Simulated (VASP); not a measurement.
# Quasiparticle energies of MgO (Periclase) in VASP, part 2 of 4

Wanted: how far GW moves the Kohn-Sham levels of MgO (Periclase). The cell is of the rock-salt type, one of the forms listed for this formula. The start is a cell from a database of measured crystal structures.

VASP 6.6.1, plane waves and PAW; the level of theory is named at each step.

So far, quasiparticle gap on the mesh (eV): step 3 (G0W0, bands in the sums 24) 7.09.

The database entry behind the starting cell differs from later determinations by our own check (about 0.1 % long), so it need not match the best structure at ambient conditions.

### 4. Empty bands

This step: PBE; plane waves and PAW (Mg_GW, O_GW) (VASP 6.6.1).

The empty bands are made again, for the run that follows.

INCAR

```
SYSTEM = MgO
PREC = Accurate
ENCUT = 440
ISMEAR = 0
SIGMA = 0.01
LREAL = .FALSE.
GGA = PE
NBANDS = 32
ALGO = Exact
NELM = 1
LWAVE = .TRUE.
LCHARG = .FALSE.
LOPTICS = .TRUE.
NEDOS = 1000
CSHIFT = 0.1
```

POSCAR

```
MgO
1.0
    0.0000000000      2.1085000000      2.1085000000
    2.1085000000      0.0000000000      2.1085000000
    2.1085000000      2.1085000000      0.0000000000
Mg O
1 1
Direct
    0.0000000000      0.0000000000      0.0000000000
    0.5000000000      0.5000000000      0.5000000000
```

KPOINTS

```
Automatic mesh
0
Gamma
4 4 4
0 0 0
```

Potentials, in the order of the species: Mg_GW and O_GW (PBE family, release 64).

On the command line:

```console
$ mpirun -np 8 vasp_std
```

The log of the run:

```text
[banner, memory and clock lines left out]
running    8 mpi-ranks, on    1 nodes
[...]
[... a notice as in an earlier step ...]

 LDA part: xc-table for (Slater+PW92), standard interpolation
 found WAVECAR, reading the header
  number of bands has changed, file:    10 present:    32
  trying to continue reading WAVECAR, but it might fail
 POSCAR, INCAR and KPOINTS ok, starting setup
[...]
reading WAVECAR
 random initialization beyond band           10
 the WAVECAR file was read successfully
 initial charge from wavefunction
 entering main loop
       N       E                     dE             d eps       ncg     rms          rms(c)
DIA:   1    -0.119058637915E+02   -0.11906E+02    0.00000E+00     0   0.000E+00
   1 F= -.11905864E+02 E0= -.11905864E+02  d E =-.127129E-28
 writing wavefunctions
 optical routines
 imaginary and real dielectric function
 recalculating local potential from charge density
 direction            1
 direction            2
 direction            3
```

Wall time 1.2 s (8 MPI ranks of Intel Xeon 6975P-C (Granite Rapids), shared host); peak memory 0.82 GiB.

OUTCAR, selected parts (step 4):

```text
 POSITION                                       TOTAL-FORCE (eV/Angst)
 -----------------------------------------------------------------------------------
      0.00000      0.00000      0.00000         0.000000     -0.000000      0.000000
      2.10850      2.10850      2.10850        -0.000000      0.000000     -0.000000
 -----------------------------------------------------------------------------------
    total drift:                                0.000000      0.000000      0.000000

  FREE ENERGIE OF THE ION-ELECTRON SYSTEM (eV)
  ---------------------------------------------------
  free  energy   TOTEN  =       -11.9058637915 eV

  energy  without entropy=      -11.9058637915  energy(sigma->0) =      -11.90586379

[... 2 parts as in an earlier step ...]

[... 2 further parts left out ...]
[key lines of the parts left out:]
E-fermi :   3.2494
```

WAVECAR now holds 32 bands for 8 electrons.

### 5. G0W0, bands in the sums 32

This step: G0W0 on PBE; plane waves and PAW (Mg_GW, O_GW) (VASP 6.6.1).

The sums now run over 32 bands at the same response cutoff.

INCAR

```
SYSTEM = MgO
PREC = Accurate
ENCUT = 440
ISMEAR = 0
SIGMA = 0.01
LREAL = .FALSE.
GGA = PE
NBANDS = 32
ALGO = EVGW0
NELMGW = 1
ENCUTGW = 200
NOMEGA = 64
PRECFOCK = Fast
NBANDSGW = 16
LWAVE = .FALSE.
LCHARG = .FALSE.
```

POSCAR is that of step 4.

KPOINTS is that of step 4.

On the command line:

```console
$ mpirun -np 8 vasp_std
```

The log of the run:

```text
[banner, memory and clock lines left out]
running    8 mpi-ranks, on    1 nodes
[...]
[... a notice as in an earlier step ...]

 [... a notice as in an earlier step ...]

 LDA part: xc-table for (Slater+PW92), standard interpolation
 found WAVECAR, reading the header
 POSCAR, INCAR and KPOINTS ok, starting setup
[...]
reading WAVECAR
 the WAVECAR file was read successfully
 initial charge from wavefunction
 available memory per node:     62.71 GB, setting MAXMEM to     64212

 The Fermi energy was updated, please check that it is located mid-gap
 values below the HOMO (VB) or above the LUMO (CB) will cause erroneous energies
 E-fermi :   5.5147

 calculate exact exchange contribution
 the WAVEDER file was read successfully
energies w=
    0.000    0.000    0.641    0.000    1.281    0.000    1.919    0.000
    2.551    0.000    3.179    0.000    3.800    0.000    4.414    0.000
    5.020    0.000    5.618    0.000    6.208    0.000    6.790    0.000
[...]
total number of BLAS operations         14.21 Gflops
NQ=   4    0.2500    0.2500    0.0000,
|.........|.........|.........|.........|.........|.........|.........|.........
[... 15 lines left out ...]
|.........|.........|.........|.........|.........|.........|.........|.........
 performed        402000 updates of chi_q(r,r)
 total number of BLAS operations         47.21 Gflops
 resolving degeneracies of screened two electron integrals

 calculate QP shifts <psi_nk| G(iteration)W_0 |psi_nk>: iteration 1
 entering main loop
```

It took 2.4 s on 8 MPI ranks; peak memory 1 GiB.

OUTCAR, selected parts (step 5):

```text
 QP shifts <psi_nk| G(iteration)W_0 |psi_nk>: iteration 1
 for sc-GW calculations column KS-energies equals QP-energies in previous step
 and V_xc(KS)=  KS-energies - (<T + V_ion + V_H > + <T+V_H+V_ion>^1  + <V_x>^1)
 k-point   1 :       0.0000    0.0000    0.0000
  band No.  KS-energies  QP-energies   sigma(KS)   V_xc(KS)     V^pw_x(r,r')   Z            occupation Imag(sigma)
      1     -14.0781     -15.9594     -20.9476     -18.1235     -29.9032       0.6662       2.0000       1.1762
      2       3.1730       2.1199     -21.0597     -19.7183     -25.3016       0.7851       2.0000       0.0964
      3       3.1730       2.1199     -21.0597     -19.7183     -25.3016       0.7851       2.0000       0.0964
      4       3.1730       2.1199     -21.0597     -19.7183     -25.3016       0.7851       2.0000       0.0964
      5       7.8564       9.2846     -10.4401     -12.1583      -7.2643       0.8313       0.0000      -0.0563
      6      18.9482      20.3939      -7.2752      -9.0243      -3.0494       0.8265       0.0000      -0.0957
      7      18.9482      20.3939      -7.2752      -9.0243      -3.0494       0.8265       0.0000      -0.0957
      8      18.9482      20.3939      -7.2752      -9.0243      -3.0494       0.8265       0.0000      -0.0957
    ...

[... 1 part as in an earlier step ...]

[... 2 further parts left out ...]
[key lines of the parts left out:]
E-fermi :   5.5147
```

The gap is now 7.165 eV, +76 meV against the GW run before.

### 6. Empty bands

This step: PBE; plane waves and PAW (Mg_GW, O_GW) (VASP 6.6.1).

The empty bands are made again, for the run that follows.

INCAR

```
SYSTEM = MgO
PREC = Accurate
ENCUT = 440
ISMEAR = 0
SIGMA = 0.01
LREAL = .FALSE.
GGA = PE
NBANDS = 40
ALGO = Exact
NELM = 1
LWAVE = .TRUE.
LCHARG = .FALSE.
LOPTICS = .TRUE.
NEDOS = 1000
CSHIFT = 0.1
```

POSCAR is that of step 5.

KPOINTS is that of step 5.

On the command line:

```console
$ mpirun -np 8 vasp_std
```

The log of the run:

```text
[banner, memory and clock lines left out]
running    8 mpi-ranks, on    1 nodes
[...]
[... a notice as in an earlier step ...]

 LDA part: xc-table for (Slater+PW92), standard interpolation
 found WAVECAR, reading the header
  number of bands has changed, file:    10 present:    40
  trying to continue reading WAVECAR, but it might fail
 POSCAR, INCAR and KPOINTS ok, starting setup
[...]
reading WAVECAR
 random initialization beyond band           10
 the WAVECAR file was read successfully
 initial charge from wavefunction
 entering main loop
       N       E                     dE             d eps       ncg     rms          rms(c)
[... 1 cycle as in an earlier step ...]
   1 F= -.11905864E+02 E0= -.11905864E+02  d E =-.902125E-16
 writing wavefunctions
 optical routines
 imaginary and real dielectric function
 recalculating local potential from charge density
 direction            1
 direction            2
 direction            3
```

Run time: 1 s. Hardware: 8 MPI ranks; peak memory 0.84 GiB; 4 s of CPU time.

OUTCAR, selected parts (step 6):

```text
  Total       -0.0308325     -0.0308325     -0.0308325     -0.0000000     -0.0000000      0.0000000
  in kB       -2.6349292     -2.6349292     -2.6349292     -0.0000000     -0.0000000      0.0000000
  external PRESSURE =      -2.6349292 kB  Pullay stress =       0.0000000 kB

[... 4 parts as in an earlier step ...]

[... 2 further parts left out ...]
[key lines of the parts left out:]
E-fermi :   3.2266
```

WAVECAR now holds 40 bands for 8 electrons.

### 7. G0W0, bands in the sums 40

This step: G0W0 on PBE; plane waves and PAW (Mg_GW, O_GW) (VASP 6.6.1).

The sums now run over 40 bands at the same response cutoff.

INCAR

```
SYSTEM = MgO
PREC = Accurate
ENCUT = 440
ISMEAR = 0
SIGMA = 0.01
LREAL = .FALSE.
GGA = PE
NBANDS = 40
ALGO = EVGW0
NELMGW = 1
ENCUTGW = 200
NOMEGA = 64
PRECFOCK = Fast
NBANDSGW = 16
LWAVE = .FALSE.
LCHARG = .FALSE.
```

POSCAR is that of step 6.

KPOINTS is that of step 6.

On the command line:

```console
$ mpirun -np 8 vasp_std
```

The log of the run:

```text
[banner, memory and clock lines left out]
running    8 mpi-ranks, on    1 nodes
[...]
[... a notice as in an earlier step ...]

 [... a notice as in an earlier step ...]

 LDA part: xc-table for (Slater+PW92), standard interpolation
 found WAVECAR, reading the header
 POSCAR, INCAR and KPOINTS ok, starting setup
[...]
reading WAVECAR
 the WAVECAR file was read successfully
 initial charge from wavefunction
 available memory per node:     63.42 GB, setting MAXMEM to     64937

 The Fermi energy was updated, please check that it is located mid-gap
 values below the HOMO (VB) or above the LUMO (CB) will cause erroneous energies
 E-fermi :   5.5147

 calculate exact exchange contribution
 the WAVEDER file was read successfully
energies w=
    0.000    0.000    0.640    0.000    1.279    0.000    1.915    0.000
    2.547    0.000    3.174    0.000    3.794    0.000    4.407    0.000
    5.012    0.000    5.609    0.000    6.198    0.000    6.779    0.000
[...]
total number of BLAS operations         17.93 Gflops
NQ=   4    0.2500    0.2500    0.0000,
|.........|.........|.........|.........|.........|.........|.........|.........
[... 7 lines left out ...]
|.........|.........|.........|.........|.........|.........|.........|.........
 performed        395000 updates of chi_q(r,r)
 total number of BLAS operations         47.25 Gflops
NQ=   7    0.5000    0.5000    0.0000,
|.........|.........|.........|.........|.........|.........|.........|.........
 performed        441000 updates of chi_q(r,r)
 total number of BLAS operations         52.27 Gflops
NQ=   8   -0.2500    0.5000    0.2500,
|.........|.........|.........|.........|.........|.........|.........|.........
 performed        508000 updates of chi_q(r,r)
 total number of BLAS operations         59.49 Gflops
 resolving degeneracies of screened two electron integrals

 calculate QP shifts <psi_nk| G(iteration)W_0 |psi_nk>: iteration 1
 entering main loop
```

Elapsed: 2.6 s, on 8 MPI ranks; peak memory 1 GiB; 15 s of CPU time.

Parts of OUTCAR (step 7):

```text
 QP shifts <psi_nk| G(iteration)W_0 |psi_nk>: iteration 1
 for sc-GW calculations column KS-energies equals QP-energies in previous step
 and V_xc(KS)=  KS-energies - (<T + V_ion + V_H > + <T+V_H+V_ion>^1  + <V_x>^1)
 k-point   1 :       0.0000    0.0000    0.0000
  band No.  KS-energies  QP-energies   sigma(KS)   V_xc(KS)     V^pw_x(r,r')   Z            occupation Imag(sigma)
      1     -14.0781     -16.0289     -21.0469     -18.1235     -29.9032       0.6673       2.0000       1.1707
      2       3.1730       2.0467     -21.1552     -19.7183     -25.3016       0.7839       2.0000       0.0802
      3       3.1730       2.0467     -21.1552     -19.7183     -25.3016       0.7839       2.0000       0.0802
      4       3.1730       2.0467     -21.1552     -19.7183     -25.3016       0.7839       2.0000       0.0802
      5       7.8564       9.2308     -10.5055     -12.1583      -7.2643       0.8316       0.0000      -0.0565
      6      18.9482      20.3099      -7.3762      -9.0243      -3.0494       0.8262       0.0000      -0.0974
      7      18.9482      20.3099      -7.3762      -9.0243      -3.0494       0.8262       0.0000      -0.0974
      8      18.9482      20.3099      -7.3762      -9.0243      -3.0494       0.8262       0.0000      -0.0974
    ...

[... 1 part as in an earlier step ...]

[... 2 further parts left out ...]
[key lines of the parts left out:]
E-fermi :   5.5147
```

The gap is now 7.184 eV, +19 meV against the GW run before.

### 8. Empty bands

This step: PBE; plane waves and PAW (Mg_GW, O_GW) (VASP 6.6.1).

The empty bands are made again, for the run that follows.

INCAR

```
SYSTEM = MgO
PREC = Accurate
ENCUT = 440
ISMEAR = 0
SIGMA = 0.01
LREAL = .FALSE.
GGA = PE
NBANDS = 56
ALGO = Exact
NELM = 1
LWAVE = .TRUE.
LCHARG = .FALSE.
LOPTICS = .TRUE.
NEDOS = 1000
CSHIFT = 0.1
```

POSCAR is that of step 7.

KPOINTS is that of step 7.

On the command line:

```console
$ mpirun -np 8 vasp_std
```

The log of the run:

```text
[banner, memory and clock lines left out]
running    8 mpi-ranks, on    1 nodes
[...]
[... a notice as in an earlier step ...]

 LDA part: xc-table for (Slater+PW92), standard interpolation
 found WAVECAR, reading the header
  number of bands has changed, file:    10 present:    56
  trying to continue reading WAVECAR, but it might fail
 POSCAR, INCAR and KPOINTS ok, starting setup
[...]
reading WAVECAR
 random initialization beyond band           10
 the WAVECAR file was read successfully
 initial charge from wavefunction
 entering main loop
       N       E                     dE             d eps       ncg     rms          rms(c)
[... 1 cycle as in an earlier step ...]
   1 F= -.11905864E+02 E0= -.11905864E+02  d E =-.235311E-68
 writing wavefunctions
 optical routines
 imaginary and real dielectric function
 recalculating local potential from charge density
 direction            1
 direction            2
 direction            3
```

Run time: 1.2 s. Hardware: 8 MPI ranks; peak memory 0.81 GiB.

From OUTCAR (step 8):

```text
  Total       -0.0308325     -0.0308325     -0.0308325     -0.0000000      0.0000000      0.0000000
  in kB       -2.6349292     -2.6349292     -2.6349292     -0.0000000      0.0000000      0.0000000
  external PRESSURE =      -2.6349292 kB  Pullay stress =       0.0000000 kB

 POSITION                                       TOTAL-FORCE (eV/Angst)
 -----------------------------------------------------------------------------------
      0.00000      0.00000      0.00000         0.000000     -0.000000     -0.000000
      2.10850      2.10850      2.10850        -0.000000      0.000000      0.000000
 -----------------------------------------------------------------------------------
    total drift:                                0.000000      0.000000      0.000000

[... 3 parts as in an earlier step ...]

[... 2 further parts left out ...]
[key lines of the parts left out:]
E-fermi :   3.2954
```

WAVECAR now holds 56 bands for 8 electrons.

### 9. G0W0, bands in the sums 56

This step: G0W0 on PBE; plane waves and PAW (Mg_GW, O_GW) (VASP 6.6.1).

The sums now run over 56 bands at the same response cutoff.

INCAR

```
SYSTEM = MgO
PREC = Accurate
ENCUT = 440
ISMEAR = 0
SIGMA = 0.01
LREAL = .FALSE.
GGA = PE
NBANDS = 56
ALGO = EVGW0
NELMGW = 1
ENCUTGW = 200
NOMEGA = 64
PRECFOCK = Fast
NBANDSGW = 16
LWAVE = .FALSE.
LCHARG = .FALSE.
```

POSCAR is that of step 8.

KPOINTS is that of step 8.

On the command line:

```console
$ mpirun -np 8 vasp_std
```

The log of the run:

```text
[banner, memory and clock lines left out]
running    8 mpi-ranks, on    1 nodes
[...]
[... a notice as in an earlier step ...]

 [... a notice as in an earlier step ...]

 LDA part: xc-table for (Slater+PW92), standard interpolation
 found WAVECAR, reading the header
 POSCAR, INCAR and KPOINTS ok, starting setup
[...]
reading WAVECAR
 the WAVECAR file was read successfully
 initial charge from wavefunction
 available memory per node:     63.19 GB, setting MAXMEM to     64706

 The Fermi energy was updated, please check that it is located mid-gap
 values below the HOMO (VB) or above the LUMO (CB) will cause erroneous energies
 E-fermi :   5.5147

 calculate exact exchange contribution
 the WAVEDER file was read successfully
energies w=
    0.000    0.000    0.642    0.000    1.283    0.000    1.922    0.000
    2.555    0.000    3.184    0.000    3.806    0.000    4.421    0.000
    5.028    0.000    5.628    0.000    6.218    0.000    6.801    0.000
[...]
total number of BLAS operations         25.38 Gflops
NQ=   4    0.2500    0.2500    0.0000,
|.........|.........|.........|.........|.........|.........|.........|.........
 performed        310000 updates of chi_q(r,r)
 total number of BLAS operations         37.00 Gflops
NQ=   5    0.5000    0.2500    0.0000,
|.........|.........|.........|.........|.........|.........|.........|.........
 performed        444000 updates of chi_q(r,r)
 total number of BLAS operations         52.20 Gflops
NQ=   6   -0.2500    0.2500    0.0000,
|.........|.........|.........|.........|.........|.........|.........|.........
 performed        560000 updates of chi_q(r,r)
 total number of BLAS operations         66.73 Gflops
NQ=   7    0.5000    0.5000    0.0000,
|.........|.........|.........|.........|.........|.........|.........|.........
 performed        626000 updates of chi_q(r,r)
 total number of BLAS operations         73.83 Gflops
NQ=   8   -0.2500    0.5000    0.2500,
|.........|.........|.........|.........|.........|.........|.........|.........
 performed        720000 updates of chi_q(r,r)
 total number of BLAS operations         84.03 Gflops
 resolving degeneracies of screened two electron integrals

 calculate QP shifts <psi_nk| G(iteration)W_0 |psi_nk>: iteration 1
 entering main loop
```

Run time: 2.8 s. Hardware: 8 MPI ranks; peak memory 1 GiB.

OUTCAR, selected parts (step 9):

```text
 QP shifts <psi_nk| G(iteration)W_0 |psi_nk>: iteration 1
 for sc-GW calculations column KS-energies equals QP-energies in previous step
 and V_xc(KS)=  KS-energies - (<T + V_ion + V_H > + <T+V_H+V_ion>^1  + <V_x>^1)
 k-point   1 :       0.0000    0.0000    0.0000
  band No.  KS-energies  QP-energies   sigma(KS)   V_xc(KS)     V^pw_x(r,r')   Z            occupation Imag(sigma)
      1     -14.0781     -16.1107     -21.1506     -18.1235     -29.9032       0.6715       2.0000       1.1357
      2       3.1730       1.9474     -21.2860     -19.7183     -25.3016       0.7818       2.0000       0.0740
      3       3.1730       1.9474     -21.2860     -19.7183     -25.3016       0.7818       2.0000       0.0740
      4       3.1730       1.9474     -21.2860     -19.7183     -25.3016       0.7818       2.0000       0.0740
      5       7.8564       9.1701     -10.5809     -12.1583      -7.2643       0.8328       0.0000      -0.0575
      6      18.9482      20.2196      -7.4825      -9.0243      -3.0494       0.8246       0.0000      -0.0993
      7      18.9482      20.2196      -7.4825      -9.0243      -3.0494       0.8246       0.0000      -0.0993
      8      18.9482      20.2196      -7.4825      -9.0243      -3.0494       0.8246       0.0000      -0.0993
    ...

[... 1 part as in an earlier step ...]

[... 2 further parts left out ...]
[key lines of the parts left out:]
E-fermi :   5.5147
```

The gap is now 7.223 eV, +39 meV against the GW run before.

### A fault in the set-up: too few frequencies

The frequency grid of the run of step 5 drew no warning, which doesn't mean that it is fine enough. The input set NOMEGA = 64 and nothing else about the grid, which reaches 245 eV with a spacing of 0.54 eV near 10 eV. Unless CSHIFT is set, fewer frequencies also mean a wider broadening of the response, and a wide broadening shifts the quasiparticle levels.

The cure is more frequencies, with the end of the grid's dense part (OMEGAMAX) set by hand. CSHIFT is fixed as well, or the broadening would change with every grid. After a fresh ground state and empty bands, the GW step runs with these changes:

```diff
-NOMEGA = 64
+NOMEGA = 384
+MAXMEM = 1400
+OMEGAMAX = 30
+CSHIFT = 0.2
```

MAXMEM only caps each rank's memory. Started by `mpirun -np 4 vasp_std`, it gives these band edges in OUTCAR:

```text
 k-point   1 :       0.0000    0.0000    0.0000
  band No.  KS-energies  QP-energies   sigma(KS)   V_xc(KS)     V^pw_x(r,r')   Z            occupation Imag(sigma)
    ...
      4       3.1730       2.1586     -21.0208     -19.7183     -25.3016       0.7789       2.0000       0.0415
      5       7.8564       9.2876     -10.4428     -12.1583      -7.2643       0.8343       0.0000      -0.0287
```

One finer run alone wouldn't show convergence, so it is part of a series:

| run | NOMEGA | OMEGAMAX (eV) | CSHIFT (eV) | spacing near 10 eV (eV) | gap (eV) | wall time |
| --- | --- | --- | --- | --- | --- | --- |
| first run | 64 | default | default | 0.54 | 7.165 | 2.4 s |
| the same again | 64 | default | default | 0.54 | 7.165 | 8 s |
| test | 192 | 30 | 0.4 | 0.30 | 7.138 | 12 s |
| test | 192 | 30 | 0.2 | 0.30 | 7.132 | 12 s |
| rerun | 384 | 30 | 0.2 | 0.15 | 7.129 | 20 s |

Doubling the grid from 192 to 384 points moves the gap by 3 meV. Halving the broadening from 0.4 to 0.2 eV moves it by 6 meV. So the frequency integration is now good to about 0.02 eV. The first run was on 8 MPI ranks of Intel Xeon 6975P-C (Granite Rapids), shared host. The new runs used another build of VASP 6.6.1, on 4 MPI ranks of AMD EPYC (Zen 3) in a virtual machine, shared host.

Each of these GW runs was repeated in this way:

| run | first gap (eV) | rerun (eV) | change (eV) | NOMEGA | last doubling (eV) | wall time, on various hosts |
| --- | --- | --- | --- | --- | --- | --- |
| G0W0 on PBE, 24 bands | 7.089 | 7.078 | -0.011 | 64 → 384 | -0.002 | 2.4 s (8 ranks) → 18 s (4 ranks) |
| G0W0 on PBE, 32 bands (step 5) | 7.165 | 7.129 | -0.036 | 64 → 384 | -0.003 | 2.4 s (8 ranks) → 20 s (4 ranks) |
| G0W0 on PBE, 40 bands (step 7) | 7.184 | 7.156 | -0.028 | 64 → 384 | -0.005 | 2.6 s (8 ranks) → 21 s (4 ranks) |
| G0W0 on PBE, 56 bands (step 9) | 7.223 | 7.210 | -0.012 | 64 → 384 | +0.002 | 2.8 s (8 ranks) → 16 s (4 ranks) |

The coarse grids put every gap too high, by 0.01 to 0.04 eV. The reruns' values replace them. Differences between these gaps change by up to 0.024 eV. Any other number above that rests on the quasiparticle levels is still that of the coarse grid. The reruns keep the bands, response cutoff and k mesh of the first, so they say nothing about convergence in those.

[end of part 2 of 4]

[Lines on the potential files, build, host, timing and source positions are cut from VASP's logs without a mark.]

[Logs are printed without paths, hosts, clocks, repeated set-up lines and the standing remarks that a program may print on its own settings, such as how far it seeks lower states.]

[Hosts, paths, dates, database ids (printed as entryN), source tags and the programs' standing remarks are cut or masked in the printed files.]

[Pressures printed for these runs are not shown converged in the cutoff: they can be off by several GPa and have the wrong sign.]
